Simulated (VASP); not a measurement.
# Mg2B (I4/mmm) in VASP: further runs

Mg2B is run at these levels: PBE; tasks: single point.

Program: VASP 6.6.1. These are calculated values, not measurements. Logs are shortened: lines on timing, memory, paths and dates and some standing lists are left out, and cuts for length are marked.

### 1 The cell of the first run

The structure is tetragonal, space group I4/mmm (No. 139). The conventional cell has a = 2.941 Å, b = 2.941 Å, c = 10.891 Å, α = 90.00°, β = 90.00°, γ = 90.00°. Within 3.3 Å of Mg (site symmetry 4mm) lie 4 B at 2.52 Å and 5 Mg at 2.86 to 2.94 Å. Within 3.3 Å of B (site symmetry 4/mmm) lie 8 Mg at 2.52 Å and 4 B at 2.94 Å.

### 2 Single point, PBE

INCAR reads:

```
SYSTEM = Mg2B
ALGO = Fast ; EDIFF = 1E-6
ENCUT = 520 ; GGA = PE
ISIF = 2 ; ISMEAR = 0
LASPH = .TRUE. ; LCHARG = .TRUE.
LELF = .TRUE. ; LREAL = .FALSE.
LVHAR = .TRUE. ; LWAVE = .FALSE.
NBANDS = 10 ; NELM = 80
PREC = Accurate ; SIGMA = 0.1
```

KPOINTS reads:

```
k-points
0
G
  18 18 18
  0 0 0
```

POSCAR reads:

```
Mg2B
1.0
   -1.4703593632      1.4703593632      5.4453742144
    1.4703593632     -1.4703593632      5.4453742144
    1.4703593632      1.4703593632     -5.4453742144
Mg B
2 1
Direct
    0.6311433360      0.6311433360      0.0000000000
    0.3688566640      0.3688566640      0.0000000000
    0.0000000000      0.0000000000      0.0000000000
```

Potentials or basis: VASP PAW PBE potentials, release 64 (Mg, B).

The run is started by

```
> cat potpaw_PBE.64/Mg/POTCAR potpaw_PBE.64/B/POTCAR > POTCAR
> mpirun -np 1 vasp_std > vasp.out
```

OUTCAR:

```text
SYSTEM = Mg2B
   EDIFF = 1E-6
   ENCUT = 520
   GGA = PE
   ISIF = 2
   ISMEAR = 0
   LASPH = .TRUE.
   LREAL = .FALSE.
   NELM = 80
   PREC = Accurate

 ion  position               nearest neighbor table
   1  0.631  0.631  0.000-   3 2.52   3 2.52   3 2.52   3 2.52   2 2.86   2 3.32   2 3.32   2 3.32
                             2 3.32
   2  0.369  0.369  0.000-   3 2.52   3 2.52   3 2.52   3 2.52   1 2.86   1 3.32   1 3.32   1 3.32
                             1 3.32
   3  0.000  0.000  0.000-   1 2.52   1 2.52   1 2.52   2 2.52   1 2.52   2 2.52   2 2.52   2 2.52

  LATTYP: Found a body centered tetragonal cell.
 ALAT       =     2.9407187264
 C/A-ratio  =     3.7034308419

  Lattice vectors:

 A1 = (  -1.4703593632,   1.4703593632,   5.4453742144)
 A2 = (   1.4703593632,  -1.4703593632,   5.4453742144)
 A3 = (   1.4703593632,   1.4703593632,  -5.4453742144)

Analysis of symmetry for initial positions (statically):
=====================================================================
 Subroutine PRICEL returns:
 Original cell was already a primitive cell.

 Routine SETGRP: Setting up the symmetry group for a
 body centered tetragonal supercell.

 Subroutine GETGRP returns: Found 16 space group operations
 (whereof 16 operations were pure point group operations)
 out of a pool of 16 trial point group operations.

The static configuration has the point symmetry D_4h.

Analysis of symmetry for dynamics (positions and initial velocities):
=====================================================================
 Subroutine PRICEL returns:
 Original cell was already a primitive cell.

 Routine SETGRP: Setting up the symmetry group for a
 body centered tetragonal supercell.

 Subroutine GETGRP returns: Found 16 space group operations
 (whereof 16 operations were pure point group operations)
 out of a pool of 16 trial point group operations.

The dynamic configuration has the point symmetry D_4h.

 Subroutine INISYM returns: Found 16 space group operations
 (whereof 16 operations are pure point group operations),
 and found     1 'primitive' translations

----------------------------------------------------------------------------------------

                                     Primitive cell

  volume of cell :      47.0907

  direct lattice vectors                    reciprocal lattice vectors
    -1.470359363  1.470359363  5.445374214     0.000000000  0.340052923  0.091821054
     1.470359363 -1.470359363  5.445374214     0.340052923  0.000000000  0.091821054
     1.470359363  1.470359363 -5.445374214     0.340052923  0.340052923  0.000000000

  length of vectors
     5.828894719  5.828894719  5.828894719     0.352231595  0.352231595  0.480907456

  position of ions in fractional coordinates (direct lattice)
     0.631143336  0.631143336  0.000000000
     0.368856664  0.368856664  0.000000000
     0.000000000  0.000000000  0.000000000

  ion indices of the primitive-cell ions
   primitive index   ion index
                 1           1
                 2           2
                 3           3

----------------------------------------------------------------------------------------

 KPOINTS: k-points

Automatic generation of k-mesh.
 Grid dimensions read from file:
 generate k-points for:   18   18   18

 Generating k-lattice:

  Cartesian coordinates                     Fractional coordinates (reciprocal lattice)
     0.000000000  0.018891829  0.005101170     0.055555556  0.000000000  0.000000000
     0.018891829  0.000000000  0.005101170     0.000000000  0.055555556  0.000000000
     0.018891829  0.018891829  0.000000000     0.000000000  0.000000000  0.055555556

  Length of vectors
     0.019568422  0.019568422  0.026717081

  Shift w.r.t. Gamma in fractional coordinates (k-lattice)
     0.000000000  0.000000000  0.000000000

 Subroutine IBZKPT returns following result:
 ===========================================

 Found    480 irreducible k-points:

 Following reciprocal coordinates:
            Coordinates               Weight
  0.000000  0.000000  0.000000      1.000000
  0.055556 -0.000000  0.000000      8.000000
  0.111111 -0.000000  0.000000      8.000000
  0.166667  0.000000 -0.000000      8.000000
  0.222222 -0.000000  0.000000      8.000000
  0.277778  0.000000 -0.000000      8.000000
[... 16 lines left out ...]
 -0.277778  0.055556  0.000000     16.000000
 -0.222222  0.055556 -0.000000     16.000000
 [... further k-points ...]
   k-points           NKPTS =    480   k-points in BZ     NKDIM =    480   number of bands    NBANDS=     10
   number of dos      NEDOS =    301   number of ions     NIONS =      3
   total plane-waves  NPLWV = 110592
   dimension x,y,z NGX =    48 NGY =   48 NGZ =   48
   dimension x,y,z NGXF=    96 NGYF=   96 NGZF=   96
   ions per type =               2   1
   NGX,Y,Z   is equivalent  to a cutoff of  13.69, 13.69, 13.69 a.u.
   NGXF,Y,Z  is equivalent  to a cutoff of  27.38, 27.38, 27.38 a.u.
 SYSTEM =  Mg2B
   PREC   = accura    normal or accurate (medium, high low for compatibility)
   ISTART =      0    job   : 0-new  1-cont  2-samecut
   ICHARG =      2    charge: 1-file 2-atom 10-const
   ISPIN  =      1    spin polarized calculation?
   LNONCOLLINEAR =      F non collinear calculations
   LSORBIT =      F    spin-orbit coupling
   LASPH  =      T    aspherical Exc in radial PAW
   ENCUT  =  520.0 eV  38.22 Ry    6.18 a.u.  10.84 10.84 10.84*2*pi/ulx,y,z
   NELM   =     80;   NELMIN=  2; NELMDL= -5     # of ELM steps
   EDIFF  = 0.1E-05   stopping-criterion for ELM
   LREAL  =      F    real-space projection
   EDIFFG = 0.1E-04   stopping-criterion for IOM
   NSW    =      0    number of steps for IOM
   IBRION =     -1    ionic relax: 0-MD 1-quasi-New 2-CG
   NFREE  =      0    steps in history (QN), initial steepest desc. (CG)
   ISIF   =      2    stress and relaxation
   ISYM   =      2    0-nonsym 1-usesym 2-fastsym
   POTIM  = 0.5000    time-step for ionic-motion
   TEBEG  =    0.0;   TEEND  =   0.0 temperature during run
   PSTRESS=    0.0 pullay stress
   NELECT =       7.0000    total number of electrons
   NUPDOWN=      -1.0000    fix difference up-down
   EMIN   =  10.00;   EMAX   =-10.00  energy-range for DOS
   EFERMI =   0.00;   METHOD = LEGACY
   ISMEAR =     0;   SIGMA  =   0.10  broadening in eV -4-tet -1-fermi 0-gaus
   EFERMI_NEDOS =   21; number of points for ismear=-14 and -15
   IALGO  =     68    algorithm
   IMIX   =      4    mixing-type and parameters
     AMIX     =   0.40;   BMIX     =  1.00
     AMIX_MAG =   1.60;   BMIX_MAG =  1.00
  volume/ion in A,a.u.               =      15.70       105.93
  Fermi-wavevector in a.u.,A,eV,Ry     =   0.867220  1.638808 10.232540  0.752070
  Thomas-Fermi vector in A             =   1.985722
   LORBIT       =      0    0 simple, 1 ext, 2 COOP (PROOUT), +10 PAW based schemes
   GGA     = PE    functional components
   LHFCALC =     F    Hartree Fock is set to
   AEXX    =    0.0000 exact exchange contribution
   IVDW    =     0    specifies the selected vdW correction
   LEPSILON=     F    determine dielectric tensor
   LRPA    =     F    only Hartree local field effects (RPA)
 non-spin polarized calculation
 RMM-DIIS sequential band-by-band and
 Gauss-broadening in eV      SIGMA  =   0.10
  energy-cutoff  :      520.00
  volume of cell :       47.09
 maximum number of plane-waves:      1292
 NGX is ok and might be reduce to    48
   NGX = 21   NGY = 21   NGZ = 21

 number of electron       7.0000000 magnetization

 Free energy of the ion-electron system (eV)
  ---------------------------------------------------
  ext. energy  EPLUGINS =         0.00000000
  ---------------------------------------------------
  free energy    TOTEN  =        -8.13725142 eV

  energy without entropy =       -8.13214709  energy(sigma->0) =       -8.13469925

 E-fermi :   3.6892     XC(G=0):  -9.4627

 val. band max:        3.6881038868   @ k =   0.5000   0.1667   0.0556
 cond. band min:       3.6981678730   @ k =  -0.3333   0.3333   0.1111
 fundamental gap:      0.0100639862
 Fermi energy:         3.6892100402

 k-point     1 :       0.0000    0.0000    0.0000
  band No.  band energies     occupation
      1      -6.0440      2.00000
      2      -0.3643      2.00000
      3      -0.1741      2.00000
      4       6.5548      0.00000
      5       6.5548      0.00000
      6      11.1830      0.00000
      7      11.6921      0.00000
      8      12.1560      0.00000
      9      12.5857      0.00000
     10      13.9580      0.00000

 k-point     2 :       0.0556   -0.0000    0.0000
  band No.  band energies     occupation
      1      -5.9947      2.00000
      2      -0.4694      2.00000
      3       0.0341      2.00000
      4       6.1936      0.00000
      5       6.5837      0.00000
      6      11.0896      0.00000
      7      11.7897      0.00000
      8      11.9489      0.00000
      9      12.3883      0.00000
     10      14.0216      0.00000

 k-point     3 :       0.1111   -0.0000    0.0000
  band No.  band energies     occupation
      1      -5.8473      2.00000
      2      -0.5372      2.00000
      3       0.4096      2.00000
      4       5.3281      0.00000
      5       6.6686      0.00000
      6      10.3416      0.00000
      7      11.2030      0.00000
      8      12.0950      0.00000
      9      13.1172      0.00000
     10      14.1577      0.00000

 k-point     4 :       0.1667    0.0000   -0.0000
  band No.  band energies     occupation
      1      -5.6033      2.00000
      2      -0.5055      2.00000
      3       0.8855      2.00000
      4       4.2584      0.00000
      5       6.8043      0.00000
      6       9.0554      0.00000
      7      11.0029      0.00000
      8      12.3019      0.00000
      9      13.8765      0.00000
     10      14.3970      0.00000
[... 222 lines left out ...]
 k-point    22 :      -0.3333    0.0556    0.0000
  band No.  band energies     occupation
      1      -4.3011      2.00000
      2       0.3824      2.00000
      3       1.0599      2.00000
      4       2.5315      2.00000
      5       5.5890      0.00000
      6       7.1107      0.00000
      7       9.9991      0.00000
      8      12.4827      0.00000
      9      13.5674      0.00000
     10      14.5078      0.00000

 k-point    23 :      -0.2778    0.0556    0.0000
  band No.  band energies     occupation
      1      -4.8069      2.00000
      2       0.0929      2.00000
      3       1.8610      2.00000
      4       2.1022      2.00000
      5       6.5989      0.00000
      6       6.8835      0.00000
      7      10.6393      0.00000
      8      12.8021      0.00000
      9      13.3896      0.00000
     10      14.2500      0.00000

 k-point    24 :      -0.2222    0.0556   -0.0000
  band No.  band energies     occupation
      1      -5.2312      2.00000
      2      -0.1268      2.00000
      3       1.2473      2.00000
      4       3.1816      2.00000
      5       6.6627      0.00000
      6       7.7789      0.00000
      7      10.9819      0.00000
      8      12.7747      0.00000
      9      13.3334      0.00000
     10      14.2274      0.00000

 [... further k-points ...]
[... 5 lines left out ...]
  --------------------------------------------------------------------------------------
  -------------------------------------------------------------------------------------
  Total       -0.0456964     -0.0456964     -0.0470959      0.0000000      0.0000000      0.0000000
  in kB       -1.5547410     -1.5547410     -1.6023548      0.0000000      0.0000000      0.0000000
  external PRESSURE =      -1.5706123 kB  Pullay stress =       0.0000000 kB

 VOLUME and BASIS-vectors are now :
 -----------------------------------------------------------------------------
  energy-cutoff  :      520.00
  volume of cell :       47.09
      direct lattice vectors                 reciprocal lattice vectors
    -1.470359363  1.470359363  5.445374214     0.000000000  0.340052923  0.091821054
     1.470359363 -1.470359363  5.445374214     0.340052923  0.000000000  0.091821054
     1.470359363  1.470359363 -5.445374214     0.340052923  0.340052923  0.000000000

 POSITION                                       TOTAL-FORCE (eV/Angst)
 -----------------------------------------------------------------------------------
      0.00000      0.00000      6.87362         0.000000      0.000000     -0.001929
      0.00000      0.00000      4.01713         0.000000      0.000000      0.001929
      0.00000      0.00000      0.00000        -0.000000     -0.000000      0.000000
 -----------------------------------------------------------------------------------
    total drift:                                0.000000     -0.000000     -0.000000

  FREE ENERGIE OF THE ION-ELECTRON SYSTEM (eV)
  ---------------------------------------------------
  free  energy   TOTEN  =        -8.1372514162 eV

  energy  without entropy=       -8.1321470862  energy(sigma->0) =       -8.13469925
```

Run time: 4.7 min. Hardware: 1 thread of Intel Xeon 6975P-C (Granite Rapids), shared host; peak memory 0.5 GiB.

What came out:

| Property | Result |
| --- | --- |
| Free energy | -8.1373 eV |
| Pressure | -0.2 GPa |

Levels at points of the mesh, in eV from the Fermi level:
| k point | band 2 | band 3 | band 4 | band 5 | band 6 | band 7 |
| --- | --- | --- | --- | --- | --- | --- |
| (0.00, 0.00, 0.00) | -4.05 | -3.86 | 2.87 | 2.87 | 7.49 | 8.00 |
| (0.50, 0.00, 0.00) | -4.89 | -2.44 | -0.83 | 1.68 | 3.87 | 4.06 |
| (0.50, 0.50, 0.00) | -2.62 | -2.48 | 0.15 | 1.79 | 2.10 | 3.36 |
| (0.50, 0.50, 0.50) | -6.42 | 0.37 | 2.81 | 2.84 | 2.84 | 7.17 |

### 3 Single point, PBE

This run uses another cell than the first one, of 15.37 Å³/atom, 0.979 times its volume.

INCAR reads:

```
  PREC = Accurate
  ENCUT = 600
  EDIFF = 1E-6
  ISMEAR = 0
  SIGMA = 0.1
  LREAL = F
  LASPH = T
  NELM = 120
  ALGO = Normal
  ISIF = 2
  LWAVE = F
  LCHARG = F
  GGA = PE
  NBANDS = 18
  GGA_COMPAT = F
```

KPOINTS reads:

```
Automatic mesh
0
Gamma
  6 6 6
```

POSCAR reads:

```
Mg2B
1.0
   -1.9155026889      1.9155026889      3.1416213766
    1.9155026889     -1.9155026889      3.1416213766
    1.9155026889      1.9155026889     -3.1416213766
Mg B
2 1
Direct
    0.5930000000      0.5930000000      0.0000000000
    0.4070000000      0.4070000000      0.0000000000
    0.0000000000      0.0000000000      0.0000000000
```

Potentials or basis: VASP PAW PBE potentials, release 64 (Mg_sv, B).

The run is started by

```
> cat potpaw_PBE.64/Mg_sv/POTCAR potpaw_PBE.64/B/POTCAR > POTCAR
> mpirun -np 1 vasp_std > vasp.out
```

It took 56 s on 1 thread of AMD EPYC 7R13 (Zen 3), shared host; peak memory 0.17 GiB.

The run converged. Its results:

| Property | Result |
| --- | --- |
| Free energy | 14.5192 eV |
| Pressure | 92.5 GPa |
| Largest force | 84.831 eV/Å |

Forces on the atoms (eV/Å):
```
Mg    0.000   0.000  84.831
Mg    0.000   0.000 -84.831
B     0.000   0.000   0.000
```

Stress tensor (GPa, compression positive):
```
-26.62   0.00   0.00
  0.00 -26.62   0.00
  0.00   0.00 330.73
```

Levels at points of the mesh, in eV from the Fermi level:
```csv
k point,band 9,band 10,band 11,band 12,band 13,band 14,band 15,band 16
"(0.00, 0.00, 0.00)",-8.65,0.97,0.97,1.35,3.63,5.45,5.88,5.95
"(0.50, 0.00, 0.00)",-6.35,-4.64,0.00,1.06,2.65,4.11,4.31,6.81
"(0.50, 0.50, 0.00)",-5.18,-3.64,-1.66,-0.71,0.14,2.05,8.24,8.70
"(0.50, 0.50, 0.50)",-6.47,-4.19,-0.50,-0.50,2.08,2.83,8.25,9.01
```

Caveat: the k points lie up to 0.39 Å⁻¹ apart; the cutoff is under 1.25 times the usual one of these potentials, so pressure, stress and relaxed cells hold a basis-set (Pulay) error; forces of over 1 eV/Å act on the atoms, so gaps and moduli don't describe the material at rest.

A closer look at the VASP input:

There is a fault in the input of one of the VASP runs behind these results (Mg2B, PBE, 6×6×6 mesh, Mg_sv). ENCUT = 600 eV leaves little margin over the default cutoff (ENMAX) of the Mg_sv potential. An incomplete basis shows most in the stress, where it acts as a false pressure (Pulay stress), and so also in a relaxed cell. The usual choice for stresses is about 1.3 times the largest ENMAX.

So the calculation was run again with this line in the INCAR, all else as before:

```
ENCUT = 650
```

|  | first run | second run |
| --- | --- | --- |
| pressure (GPa) | 92.50 | 92.15 |
| largest force on an atom (eV/Å) | 84.831 | 84.808 |

With the change the pressure falls by 0.35 GPa. As far as this setting goes, the second run's values are the better ones. The other settings and the input cell are as before, and weren't tested.

Both runs used VASP 6.6.1, the later one in a build with local bug fixes that don't change this comparison. The second took 32 s on one core of an Intel Xeon Platinum 8259CL, on a shared host.
